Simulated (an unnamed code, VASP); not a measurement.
# One calculation of AgOs4, two programs

Contents of INCAR:

```
ALGO = Normal
EDIFF = 1E-6
EDIFFG = -0.04
ENCUT = 600
GGA = PE
IBRION = 2
ISIF = 3
ISMEAR = 0
LASPH = True
LCHARG = False
LREAL = False
LWAVE = False
NELM = 60
NSW = 90
PREC = Accurate
SIGMA = 0.1
```

The input KPOINTS:

```
k-points
0
Gamma
  4 4 4
```

The input POSCAR:

```
AgOs4
1.0
   -2.6750253000      2.6750253000      2.6750253000
    2.6750253000     -2.6750253000      2.6750253000
    2.6750253000      2.6750253000     -2.6750253000
Ag Os
1 4
Direct
    0.0000000000      0.0000000000      0.0000000000
    0.0000000000      0.0000000000      0.5000000000
    0.5000000000      0.0000000000      0.0000000000
    0.5000000000      0.5000000000      0.5000000000
    0.0000000000      0.5000000000      0.0000000000
```

Input for the unnamed code:

```yaml
crystal:
  lattice:
    - [-2.6750253, 2.6750253, 2.6750253]
    - [2.6750253, -2.6750253, 2.6750253]
    - [2.6750253, 2.6750253, -2.6750253]
  atoms:
    - { symbol: Ag, position: [0.0, 0.0, 0.0] }
    - { symbol: Os, position: [0.0, 0.0, 0.5] }
    - { symbol: Os, position: [0.5, 0.0, 0.0] }
    - { symbol: Os, position: [0.5, 0.5, 0.5] }
    - { symbol: Os, position: [0.0, 0.5, 0.0] }
basis:
  ecutwfc: 420
kpoints:
  mp_grid: { grid: [4, 4, 4] }
hamiltonian:
  xc: pbe
scf:
  occupations: { method: gaussian, width: 0.1 }
  lower_state_search: "off"
output:
  forces: true
  stress: true
  eigenvalues: true
relax:
  adjacent_minimum: "off"
  f_tol: 0.04
  max_steps: 70
  cell: { stress_tol: 0.4 }
```

Change from the starting cell: species swapped into the NiHg4 type (Im-3m, No. 229).

Alike in both runs: task relaxation of cell and atoms; functional PBE; k mesh 4 × 4 × 4; occupations gaussian, width 0.1 eV; no spin polarisation.

```csv
,VASP,unnamed code
version,VASP 6.6.1,unnamed code
potentials or method,"VASP PAW PBE potentials, release 64 (Ag, Os)","scalar-relativistic, plane waves, PAW"
plane-wave cutoff (eV),600,420
valence electrons in the cell,43,83
```

The unnamed code gave:

```
gap on the k mesh at the Fermi level, each at its own relaxed structure (eV) : none
relaxed volume (Å³/atom)                                                     : 18.47
relaxed cell length with the largest relative difference (Å)                 : 4.932
energy change over the relaxation (meV/atom)                                 : -499
```

Task: Estimate VASP's values.

Result: gap on the k mesh at the Fermi level, each at its own relaxed structure (eV): none; relaxed volume (Å³/atom): 18.46; relaxed cell length with the largest relative difference (Å): 4.931; energy change over the relaxation (meV/atom): -490.

A gap of «none» marks a metal or a gap that the smearing closes. The two sets of potentials don't hold the same shells in valence.

Caveats: the k mesh is coarse (spacing up to 0.42 Å⁻¹), so the values aren't converged; the volume moved by over 15 % (VASP); the bands computed are all filled at some k points, so no gap is given. The runs have no spin-orbit coupling, so splittings on Os are missing.

How long it took:

- unnamed code: 8 s of wall time on 1 thread of an Intel Xeon Platinum 8375C (Ice Lake), started by `dft run input.yaml --threads 1 --pin off --max-ram 2048MiB --backend cpu --events-out ev --progress --plain --runs-dir out`.

Each run was timed once on a shared host, so it is rough. The unnamed code's time covers its whole relaxation, of 5 steps. The unnamed code was a development build. These times show the scale of the cost.

Refining the calculation:

The output of the VASP run above holds a warning:

```
Your highest band is occupied at some k-points! Unless you are
performing a calculation for an insulator or semiconductor, without
unoccupied bands, you have included TOO FEW BANDS!! Please increase
the parameter NBANDS in file INCAR to ensure that the highest band
is unoccupied at all k-points. It is always recommended to include
a few unoccupied bands to accelerate the convergence of
molecular-dynamics runs (even for insulators or semiconductors),
since the presence of unoccupied bands improves wavefunction
prediction and helps to suppress 'band-crossings'.
```

With 25 bands the highest one wasn't always empty. A run without an empty band can't tell whether further states should be occupied, and if they should, its results are off.

So the calculation was run again with this line in the INCAR, and nothing else changed:

```
NBANDS = 35
```

The warning no longer appears.

|  | first run | second run |
| --- | --- | --- |
| energy per atom, σ → 0 (eV) | -7.1460 | -7.1492 |
| relaxed volume per atom (Å³) | 18.46 | 18.45 |
| relaxed length of the first cell vector (Å) | 4.931 | 4.930 |

With the change the energy per atom falls by 0.0032 eV. As far as this setting goes, the second run's values are the better ones. But the second run ends far from its input cell, whose plane waves it kept, so it should be relaxed again from there. The other settings and the input cell are as before, and weren't tested.

Both runs used VASP 6.6.1, the later one in a build with local bug fixes that don't change this comparison.
